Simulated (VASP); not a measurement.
Here is a VASP 6.6.1 calculation.

The input INCAR:

```
PREC = Accurate
ENCUT = 350
EDIFF = 1E-7
ISMEAR = 0
SIGMA = 0.02
LREAL = False
LASPH = True
NELM = 60
ALGO = Fast
ISIF = 3
LWAVE = False
LCHARG = False
GGA = PE
IBRION = 2
NSW = 80
EDIFFG = -0.002
```

Contents of KPOINTS:

```
regular mesh
0
Gamma
  12 12 6
```

Contents of POSCAR:

```
GaN
1.0
    3.1800000000      0.0000000000      0.0000000000
   -1.5900000000      2.7539607800      0.0000000000
    0.0000000000      0.0000000000      5.1660000000
Ga N
2 2
Direct
    0.3333333300      0.6666666700      0.0000000000
    0.6666666700      0.3333333300      0.5000000000
    0.3333333300      0.6666666700      0.3750000000
    0.6666666700      0.3333333300      0.8750000000
```

Potentials or basis: VASP PAW PBE potentials, recommended.

Run with:

```console
$ cat potpaw_PBE.64/Ga_d/POTCAR potpaw_PBE.64/N/POTCAR > POTCAR
$ mpirun -np 1 vasp_std > vasp.out
```

Question: Predict the relaxed volume.

Answer: 11.23 Å³/atom.

Question: Estimate the energy gained by relaxing.

Answer: 0.8 meV/atom.

Question: Predict the space group after relaxing.

Answer: P6_3mc (No. 186).

Question: What does it give for the relaxed cell?

Answer: a = 3.170 Å, b = 3.170 Å, c = 5.163 Å, α = 90.00°, β = 90.00°, γ = 120.00°.

The path:
| step | energy change (eV) | largest force (eV/Å) | pressure (GPa) | volume (Å³) |
| --- | --- | --- | --- | --- |
| 1 | 0.0000 | 0.1342 | -1.58 | 45.24 |
| 2 | 0.0014 | 0.1160 | 2.20 | 44.52 |
| 3 | -0.0032 | 0.0205 | 0.11 | 44.91 |
| 4 | -0.0032 | 0.0229 | 0.06 | 44.92 |
| 5 | -0.0032 | 0.0013 | -0.09 | 44.95 |
| 6 | -0.0032 | 0.0045 | -0.06 | 44.95 |
| 7 | -0.0032 | 0.0027 | -0.13 | 44.95 |
| 8 | -0.0032 | 0.0043 | -0.11 | 44.95 |
| 9 | -0.0032 | 0.0056 | 0.06 | 44.92 |
| 10 | -0.0032 | 0.0019 | -0.01 | 44.93 |
| 11 | -0.0032 | 0.0043 | 0.06 | 44.92 |
| 12 | -0.0032 | 0.0019 | -0.01 | 44.93 |
| 13 | -0.0032 | 0.0033 | 0.02 | 44.92 |
| 14 | -0.0032 | 0.0031 | 0.01 | 44.93 |
| 15 | -0.0032 | 0.0000 | 0.02 | 44.93 |

PBE usually gives volumes a little too large and moduli too small. Zero-point motion and thermal expansion aren't in these numbers.

Time and hardware: the PBE cell relaxation behind this (4 atoms in its input) took 4.5 min on one MPI rank of Intel Xeon Platinum 8259CL (Skylake/Cascade Lake). The host was shared with other jobs, which can slow a run.

Follow-up:

There is a fault in the input of the VASP run above. ENCUT = 350 eV lies below the default cutoff (ENMAX) of the N potential. An incomplete basis shows most in the stress, where it acts as a false pressure (Pulay stress), and so also in a relaxed cell. The usual choice for stresses is about 1.3 times the largest ENMAX.

So the calculation was run again with this line in the INCAR, and nothing else changed:

```
ENCUT = 520
```

|  | first run | second run |
| --- | --- | --- |
| relaxed volume per atom (Å³) | 11.23 | 11.76 |
| relaxed length of the first cell vector (Å) | 3.170 | 3.219 |
| relaxed length of the third cell vector (Å) | 5.163 | 5.244 |
| gap on the k mesh (eV) | 1.99 | 1.71 |

With the change the relaxed volume per atom grows by 0.53 Å³ (4.7 %) and the gap falls by 0.28 eV. As far as this setting goes, the second run's values are the better ones. The other settings and the input cell are as before, and weren't tested.

Both runs used VASP 6.6.1, the later one in a build with local bug fixes that don't change this comparison. The second took 5.6 min on one core of an Intel Xeon Platinum 8259CL, on a shared host.
